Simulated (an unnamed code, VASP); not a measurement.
# OsAu2 (Au-Os-Au stack, (100) layers) in two plane-wave programs, part 2 of 2

Wanted: the spread between two codes on one cell, functional and k mesh. Of the first pair: The structure shown is the start of the unnamed-code relaxation below; VASP solves that cell, so the two are compared at the walk's first step.

VASP 6.6.1 and the unnamed code.

So far. Step 3 (VASP: single point, LDA, start cell, pair 1): The run ends at a pressure of 1.31 GPa, with forces up to 0.95 eV/Å.

## Step 7: VASP: single point, LDA, relaxed cell, pair 2

Level of this step: LDA; plane waves and PAW (Au, Os) (VASP).

The same cell, functional (in two slightly different forms), mesh and smearing now go to VASP, with its own data sets.

Contents of INCAR:

```
SYSTEM = OsAu2
PREC = Accurate
ENCUT = 520
EDIFF = 1E-06
NELM = 120
ISMEAR = 0
SIGMA = 0.1
LREAL = .FALSE.
ALGO = Normal
GGA = CA
NBANDS = 21
LASPH = .TRUE.
LORBIT = 11
LWAVE = .FALSE.
LCHARG = .FALSE.
ISIF = 2
LDIPOL = .TRUE.
IDIPOL = 3
DIPOL = 0.5 0.5 0.236
LVHAR = .TRUE.
GGA_COMPAT = .FALSE.
NELMDL = -8
KPAR = 2
```

Contents of POSCAR:

```
OsAu2
1.0
    2.6453293816      0.0000000000      0.0000000000
    0.0000000000      2.6453293816      0.0000000000
    0.0000000000      0.0000000000     31.4635181842
Au Os
2 1
Direct
    0.0000000000      0.0000000000      0.1686577496
    0.0000000000      0.0000000000      0.3027377222
    0.5000000000      0.5000000000      0.2356977359
```

Contents of KPOINTS:

```
Automatic mesh
0
Gamma
8 8 1
0 0 0
```

The projector-augmented-wave data sets are Au and Os (LDA family, release 64).

On the command line:

```bash
> mpirun -np 2 vasp_std
```

Numbers of over 12 decimals in the logs are rounded to 6 here.

The log of the run:

```text
[... set-up lines as in an earlier step ...]
 entering main loop
       N       E                     dE             d eps       ncg     rms          rms(c)
DAV:   1     0.213512660621E+03    0.21351E+03   -0.11465E+04   630   0.111E+03
DAV:   2    -0.691150159306E+01   -0.22042E+03   -0.20766E+03   900   0.250E+02
DAV:   3    -0.199688822361E+02   -0.13057E+02   -0.12602E+02   756   0.640E+01
DAV:   4    -0.202741537029E+02   -0.30527E+00   -0.29651E+00   791   0.102E+01
[...]
DAV:  20    -0.187246044562E+02   -0.32290E-04   -0.14939E-05   651   0.874E-03    0.213E-03
DAV:  21    -0.187246054863E+02   -0.10301E-05   -0.31567E-07   492   0.230E-03    0.278E-03
DAV:  22    -0.187246061007E+02   -0.61442E-06   -0.18350E-07   428   0.212E-03
   1 F= -.18724606E+02 E0= -.18717877E+02  d E =-.134581E-01
```

From OUTCAR (step 7):

```text
  Total        0.2158234      0.2158234      0.1995526      0.0000000      0.0000000      0.0000000
  in kB        1.5705160      1.5705160      1.4521155      0.0000000      0.0000000      0.0000000
  external PRESSURE =       1.5310492 kB  Pullay stress =       0.0000000 kB

 POSITION                                       TOTAL-FORCE (eV/Angst)
 -----------------------------------------------------------------------------------
      0.00000      0.00000      5.30657         0.000000      0.000000     -0.059158
      0.00000      0.00000      9.52519         0.000000      0.000000      0.059158
      1.32266      1.32266      7.41588         0.000000     -0.000000     -0.000000
 -----------------------------------------------------------------------------------
    total drift:                                0.000000      0.000000     -0.000052

  FREE ENERGIE OF THE ION-ELECTRON SYSTEM (eV)
  ---------------------------------------------------
  free  energy   TOTEN  =       -18.7246061007 eV

  energy  without entropy=      -18.7111479530  energy(sigma->0) =      -18.71787703

[... 1 part as in an earlier step ...]

[... 2 further parts left out ...]
[key lines of the parts left out:]
E-fermi :  -2.6254
```

The run ends at a pressure of 0.15 GPa, with forces up to 0.059 eV/Å.

## Step 8: Differences

What differs besides the data sets and the points named for the pairs above, as far as they apply: the data sets hold 54 valence electrons in the unnamed code (on its PAW soft_1 files) and 30 in VASP. Total energies have different zeros and are not compared.

Forces (eV/Å; atoms numbered as in POSCAR):

| atom | unnamed code x, y, z | VASP x, y, z |
| --- | --- | --- |
| Au1 | 0.000, 0.000, 0.000 | 0.000, 0.000, -0.059 |
| Au2 | 0.000, 0.000, 0.000 | 0.000, 0.000, 0.059 |
| Os3 | 0.000, 0.000, 0.000 | 0.000, 0.000, 0.000 |

The forces differ by 28 meV/Å r.m.s., where the r.m.s. force is 0.000 eV/Å in the unnamed code and 0.028 eV/Å in VASP: the atoms lie near their places of rest in the unnamed code, so a percentage would say little (all taken over all components). Where the cell holds vacuum, a pressure given here is an average over it and none of the material.

## Step 9: VASP: zone-centre phonons, LDA

Second derivatives magnify differences that forces hide, and they need a tight electronic threshold.

INCAR, as its differences from that of step 7:

```diff
@@ -2,7 +2,7 @@
 PREC = Accurate
-ENCUT = 520
-EDIFF = 1E-06
+ENCUT = 600
+EDIFF = 1E-08
 NELM = 120
-ISMEAR = 0
-SIGMA = 0.1
+ISMEAR = 1
+SIGMA = 0.2
 LREAL = .FALSE.
@@ -20,2 +20,3 @@
 LVHAR = .TRUE.
+IBRION = 8
 GGA_COMPAT = .FALSE.
```

Contents of POSCAR:

```
OsAu2
1.0
    2.6484577496      0.0000000000      0.0000000000
    0.0000000000      2.6484577496      0.0000000000
    0.0000000000      0.0000000000     31.4635181842
Au Os
2 1
Direct
    0.0000000000      0.0000000000      0.1688594046
    0.0000000000      0.0000000000      0.3025360672
    0.5000000000      0.5000000000      0.2356977359
```

Contents of KPOINTS:

```
Automatic mesh
0
Gamma
6 6 1
0 0 0
```

On the command line:

```bash
> mpirun -np 2 vasp_std
```

The log of the run:

```text
[... set-up lines as in an earlier step ...]
 entering main loop
       N       E                     dE             d eps       ncg     rms          rms(c)
DAV:   1     0.219202351754E+03    0.21920E+03   -0.12355E+04   420   0.125E+03
DAV:   2    -0.670356663072E+01   -0.22591E+03   -0.21321E+03   579   0.263E+02
DAV:   3    -0.196897086978E+02   -0.12986E+02   -0.12414E+02   508   0.646E+01
DAV:   4    -0.200194946277E+02   -0.32979E+00   -0.32335E+00   527   0.993E+00
[...]
DAV:  30    -0.184507973058E+02   -0.15033E-06   -0.39952E-09   314   0.342E-04    0.161E-04
DAV:  31    -0.184507973346E+02   -0.28822E-07   -0.51983E-10   295   0.223E-04    0.307E-04
DAV:  32    -0.184507973362E+02   -0.15889E-08    0.83832E-11   280   0.637E-05
   1 F= -.18450797E+02 E0= -.18441234E+02  d E =-.286888E-01
 Linear response reoptimize wavefunctions to high precision
DAV:   1    -0.184507973509E+02   -0.14752E-07   -0.23836E-10   291   0.147E-04
DAV:   2    -0.184507973510E+02   -0.87311E-10    0.15711E-10   305   0.533E-05
 Linear response DOF=           4
 Linear response progress:
[...]
RMM:  10    -0.199879300775E+00    0.46897E-06    0.28893E-09  1102   0.630E-05    0.218E-05
RMM:  11    -0.199879216984E+00    0.83791E-07   -0.88353E-10  1094   0.324E-05    0.534E-06
RMM:  12    -0.199879208402E+00    0.85817E-08   -0.37663E-09  1113   0.164E-05    0.193E-06
 first order change of Fermi-energy   0.80663E-03
 force on displaced ion       3 direction 1 :  -4.170   0.000   0.000
 Linear response progress:
  Degree of freedom:   4/  4
       N       E                     dE             d eps       ncg     rms          rms(c)
RMM:   1    -0.601980313259E+00   -0.60198E+00   -0.15089E+00  1180   0.522E+00
RMM:   2    -0.331301567080E+00    0.27068E+00   -0.24806E-02   665   0.144E+00    0.768E-01
RMM:   3    -0.484831340624E+00   -0.15353E+00   -0.36315E-01   768   0.240E+00    0.255E+00
RMM:   4    -0.284521107087E+00    0.20031E+00   -0.82711E-02   701   0.129E+00    0.635E-01
[...]
RMM:  19    -0.276402481244E+00    0.35706E-06   -0.13707E-07   710   0.414E-05    0.745E-06
RMM:  20    -0.276402382918E+00    0.98326E-07   -0.10885E-07   709   0.259E-05    0.354E-06
RMM:  21    -0.276402375224E+00    0.76940E-08   -0.86014E-08   665   0.181E-05    0.159E-06
 first order change of Fermi-energy   0.24781E+00
 force on displaced ion       3 direction 3 :  -0.000  -0.000  -8.836
 Linear response finished
```

From OUTCAR (step 9):

```text
  Total        0.9238887      0.9238887      0.0418909      0.0000000     -0.0000000      0.0000000
  in kB        6.7071318      6.7071318      0.3041141      0.0000000     -0.0000000      0.0000000
  external PRESSURE =       4.5727926 kB  Pullay stress =       0.0000000 kB

 POSITION                                       TOTAL-FORCE (eV/Angst)
 -----------------------------------------------------------------------------------
      0.00000      0.00000      5.31291         0.000000      0.000000     -0.012904
      0.00000      0.00000      9.51885        -0.000000      0.000000      0.012904
      1.32423      1.32423      7.41588         0.000000     -0.000000     -0.000000
 -----------------------------------------------------------------------------------
    total drift:                                0.000000      0.000000     -0.000102

[... 2 further parts left out ...]
```

Energies printed during the response cycles are not total energies of the cell.

## Step 10: unnamed code: zone-centre phonons, LDA

The same cell, functional (in two slightly different forms), mesh and smearing now go to the unnamed code, which takes its cutoff from its data sets.

The cell is taken from a series of runs on this material, whose earlier steps may have relaxed, scaled, displaced or heated it; both programs get it as it stands.

Contents of input.yaml:

```yaml
crystal:
  lattice:
    - [2.6484577496, 0.0, 0.0]
    - [0.0, 2.6484577496, 0.0]
    - [0.0, 0.0, 31.4635181842]
  atoms:
    - { symbol: Au, position: [0.0, 0.0, 0.1688594046] }
    - { symbol: Os, position: [0.5, 0.5, 0.2356977359] }
    - { symbol: Au, position: [0.0, 0.0, 0.3025360672] }
  periodic: [true, true, false]
kpoints:
  mp_grid: { grid: [6, 6, 1] }
hamiltonian:
  xc: lda
  pseudopotentials: { kind: paw, paw: { folder: soft_1 }, xc_functional: pbe }
scf:
  occupations: { method: methfessel_paxton, width: 0.2 }
output:
  eigenvalues: true
phonons:
  method: dfpt
  qmesh: [2, 2, 1]
  temperatures: { t_max: 1000, t_step: 50 }
  qpath:
    path: [[0.0, 0.0, 0.0], [0.0, 0.5, 0.0], [0.5, 0.5, 0.0], [0.0, 0.0, 0.0]]
    npoints: 10
```

On the command line:

```bash
> dft run input.yaml --threads 4 --pin off --max-ram 12288MiB --backend cpu --events-out ev --progress --plain --runs-dir out
```

The log of the run:

```text
[...]
largest difference from the sums on the solved wave vectors: F 7.00e-2 eV, S 7.07e-5 and C_V 2.45e-5 eV/K
  zero-point energy: 0.043465 eV/cell   skipped modes (ω ≤ 0): 273, of them read as no rigid motion or as one in doubt: 270 (2.995e0 modes/cell left out, lowest -354.07 cm⁻¹)   left out of the sums: 3.33e-1 of the cell's modes: C_V's classical limit lies that fraction below 3 k_B per atom; for a crystal, a wire or a layer, F and S can be off by more, and a phonons.interpolated_qmesh denser along its periods is the remedy for the sampling
[key lines of the parts left out:]
SCF converged after 16 iterations
Free energy (F): -36849.197162 eV
Fermi energy:    -5.702586 eV
```

It took 94 s on 4 threads of Arm Neoverse V1, shared host; peak memory 0.8 GiB.

## Step 11: Comparison

What differs besides the data sets and the points named for the pairs above, as far as they apply: VASP's run holds the zone centre alone; the data sets hold 54 valence electrons in the unnamed code (on its PAW soft_1 files) and 30 in VASP; the cutoff is 420 eV in the unnamed code and 600 eV in VASP. Total energies have different zeros and are not compared.

Compared:

| quantity | unnamed code | VASP | difference |
| --- | --- | --- | --- |
| frequency 1 of the sorted lists (cm⁻¹) | 0.0 | -21.8 | +21.8 |

That frequency is where the two lists differ most. Here are all the zone-centre modes by rising frequency (cm⁻¹; imaginary ones negative). Three are rigid translations and should lie at zero:

| program | modes |
| --- | --- |
| unnamed code | 0.0, 0.0, 0.0, 56.0, 56.0, 89.9, 93.8, 93.8, 148.6 |
| VASP | -21.8, 0.0, 0.0, 56.4, 56.4, 90.1, 94.0, 94.0, 154.6 |

Not compared: the zone-centre modes one by one (VASP has an acoustic mode far from zero). Where the cell holds vacuum, a pressure given here is an average over it and none of the material.

## Step 12: Results

* r.m.s. force difference (single point, LDA, start cell, pair 1): 8.1 % of the r.m.s. force
* r.m.s. force difference (single point, LDA, relaxed cell, pair 2): 28 meV/Å
* difference in frequency 1 of the sorted lists (zone-centre phonons, LDA): 22 cm⁻¹

**Reading.** The r.m.s. force difference is 8.1 % of the r.m.s. force (single point, LDA, start cell, pair 1), beyond the 3 % picked in this series as the mark of a large difference. The data sets hold unlike numbers of valence electrons (54 in the unnamed code and 30 in VASP), so part of the differences may come from the potentials. Single point, LDA, start cell, pair 1, VASP with the data sets Au_sv_GW and Os_sv_GW and a cutoff of 420 eV: r.m.s. force difference goes from 36 to 47 meV/Å. What causes the difference of the single point, LDA, relaxed cell, pair 2 pair stays open here. What causes the difference of the zone-centre phonons, LDA pair stays open here. 3 further pairs of this series are not shown here. How closely two codes agree says nothing of how well the functional describes the real material.

## A fault in the set-up: the dipole correction in a response run

The input of VASP's phonon run in step 9 combines linear response (IBRION = 8) with the dipole correction (LDIPOL). VASP doesn't warn of that, but in this version the combination can spoil the modes that move atoms along the normal. The modes show it: a free slab can be moved in any direction at no cost, so three of them must be zero, yet only two lie within 10 cm⁻¹ of zero.

The rerun leaves the dipole correction out. Changes to INCAR:

```diff
-LDIPOL = .TRUE.
-IDIPOL = 3
-DIPOL = 0.5 0.5 0.236
-LVHAR = .TRUE.
```

The runs side by side:

| run | LDIPOL |
| --- | --- |
| first run | on |
| rerun | off |
| finite displacements | on |

The modes in cm⁻¹, with imaginary ones negative and each column sorted, so that a row need not be the same vibration throughout:

| no. | first run | rerun | finite displacements | unnamed code, unchanged |
| --- | --- | --- | --- | --- |
| 1 | -21.8 | 0.0 | 0.0 | 0.0 |
| 2 | 0.0 | 0.0 | 0.0 | 0.0 |
| 3 | 0.0 | 0.0 | 0.0 | 0.0 |
| 4 | 56.4 | 56.4 | 56.3 | 56.0 |
| 5 | 56.4 | 56.4 | 56.3 | 56.0 |
| 6 | 90.1 | 91.1 | 91.0 | 89.9 |
| 7 | 94.0 | 94.0 | 94.0 | 93.8 |
| 8 | 94.0 | 94.0 | 94.0 | 93.8 |
| 9 | 154.6 | 150.3 | 150.3 | 148.6 |

Finite displacements (IBRION = 6) are an independent check, and do work with the dipole correction. Row by row, the rerun and that check differ by at most 0.2 cm⁻¹. The first run was on 2 MPI ranks of Intel Xeon 6975P-C (Granite Rapids), shared host. The new runs used another build of VASP 6.6.1, on 2 MPI ranks of AMD EPYC (Zen 3) in a virtual machine, shared host.

Row by row, the first run and the rerun differ most at no. 1 (-21.8 against 0.0 cm⁻¹). Row by row, the rerun and the unnamed code differ by at most 1.7 cm⁻¹. These values supersede the first ones. Other numbers and conclusions above still rest on the first settings, and may be off too.

[Lines on the potential files, build, host, timing and source positions are cut from VASP's logs without a mark.]

[Logs are printed without paths, hosts, clocks, repeated set-up lines and the standing remarks that a program may print on its own settings, such as how far it seeks lower states.]

[Hosts, paths, dates, database ids (printed as entryN), source tags and the programs' standing remarks are cut or masked in the printed files.]

[VASP runs that did not converge can be left out without a line of their own.]
